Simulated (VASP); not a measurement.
The system is Se.

```
Se
1.0
     3.64153    0.00000    0.00000
    -1.82076    3.15366    0.00000
     0.00000    0.00000   10.01053
Se
4
Direct
  0.00000 0.00000 0.00000
  0.00000 0.00000 0.50000
  0.33333 0.66667 0.00500
  0.66667 0.33333 0.50500
```

| Property | Result |
| --- | --- |
| Program | VASP 6.6.1 |
| Task | relaxation of cell and atoms |
| Functional | PBE |
| Potentials or basis | VASP PAW PBE potentials, release 64 (Se) |
| Cutoff | 600 eV |
| k mesh | 6 × 6 × 2 |
| Occupations | gaussian, width 0.1 eV |
| Spin | no spin polarisation |

At the start: pressure 48.6 GPa; volume 28.74 Å³/atom.

Problem. Where does the relaxation end?

Solution. Over 22 steps the energy falls by 2318.8 meV/atom and the volume is 39.59 Å³/atom (+37.8 %); space group P6_3mc (No. 186, to 0.1 Å) before and after.

The path:
| step | energy change (eV) | largest force (eV/Å) | pressure (GPa) | volume (Å³) |
| --- | --- | --- | --- | --- |
| 1 | 0.0000 | 0.7902 | 48.58 | 114.96 |
| 2 | -3.0893 | 0.0223 | -4.28 | 305.67 |
| 3 | -8.4045 | 0.3671 | -2.32 | 182.67 |
| 4 | -8.4932 | 0.3735 | -1.36 | 177.46 |
| 5 | -8.5298 | 0.3864 | 0.12 | 171.10 |
| 6 | -8.5297 | 0.3833 | -0.20 | 172.34 |
| 7 | -8.5599 | 0.5368 | -0.20 | 172.21 |
| 8 | -8.7004 | 0.8399 | -0.16 | 171.83 |
| 9 | -9.0050 | 0.6262 | -0.44 | 171.06 |
| 10 | -9.0695 | 0.7750 | -2.95 | 169.54 |
| 11 | -9.1589 | 0.1975 | -1.45 | 170.36 |
| 12 | -9.1740 | 0.0565 | -2.01 | 170.08 |
| 13 | -9.1875 | 0.1125 | -1.99 | 169.13 |
| 14 | -9.2112 | 0.3228 | -1.86 | 166.30 |
| 15 | -9.2124 | 0.3944 | -1.80 | 165.47 |
| 16 | -9.2320 | 0.3339 | -1.51 | 164.21 |
| 17 | -9.2691 | 0.1429 | -0.57 | 160.48 |
| 18 | -9.2328 | 0.2840 | 1.74 | 153.17 |
| 19 | -9.2746 | 0.0399 | -0.04 | 158.59 |
| 20 | -9.2746 | 0.0322 | 0.00 | 158.45 |
| 21 | -9.2748 | 0.0266 | 0.00 | 158.43 |
| 22 | -9.2751 | 0.0101 | -0.02 | 158.36 |

Final structure:
```cif
data_structure
_symmetry_space_group_name_H-M 'P 1'
_symmetry_Int_Tables_number 1
_cell_length_a 4.3037
_cell_length_b 4.3037
_cell_length_c 9.8726
_cell_angle_alpha 90.000
_cell_angle_beta 90.000
_cell_angle_gamma 120.000
_cell_volume 158.36
loop_
_atom_site_label
_atom_site_type_symbol
_atom_site_fract_x
_atom_site_fract_y
_atom_site_fract_z
_atom_site_occupancy
Se1 Se 0.00000 0.00000 0.96736 1
Se2 Se 0.00000 0.00000 0.46736 1
Se3 Se 0.33333 0.66667 0.03764 1
Se4 Se 0.66667 0.33333 0.53764 1
```

Caveat: the volume moved by over 15 % at a fixed basis, so the end points are rough; the highest band isn't always empty, so the run may have too few bands; this functional lacks dispersion, which binds layers or chains, so the pressure and a relaxed spacing across them are unreliable.

Timing: the PBE cell relaxation behind this (4 atoms in its input) took 12 min of wall time on one MPI rank of AMD EPYC 7R13. The command was `mpirun -np 1 vasp_std > vasp.out`. The host was shared with other jobs.

Follow-up:

There is a warning in the output of the VASP run above:

```
Your highest band is occupied at some k-points! Unless you are
performing a calculation for an insulator or semiconductor, without
unoccupied bands, you have included TOO FEW BANDS!! Please increase
the parameter NBANDS in file INCAR to ensure that the highest band
is unoccupied at all k-points. It is always recommended to include
a few unoccupied bands to accelerate the convergence of
molecular-dynamics runs (even for insulators or semiconductors),
since the presence of unoccupied bands improves wavefunction
prediction and helps to suppress 'band-crossings'.
```

With 16 bands the highest one wasn't always empty. A run without an empty band can't tell whether further states should be occupied, and if they should, its results are off.

So the calculation was run again with this line in the INCAR, and nothing else changed:

```
NBANDS = 23
```

The warning no longer appears.

|  | first run | second run |
| --- | --- | --- |
| relaxed volume per atom (Å³) | 39.59 | 39.59 |
| relaxed length of the first cell vector (Å) | 4.304 | 4.304 |
| relaxed length of the third cell vector (Å) | 9.873 | 9.873 |

Here the values hardly move, which could only be known by checking.

Both runs used VASP 6.6.1, the later one in a build with local bug fixes. The second took 8.3 min on one core of an Intel Xeon Platinum 8375C, on a shared host.
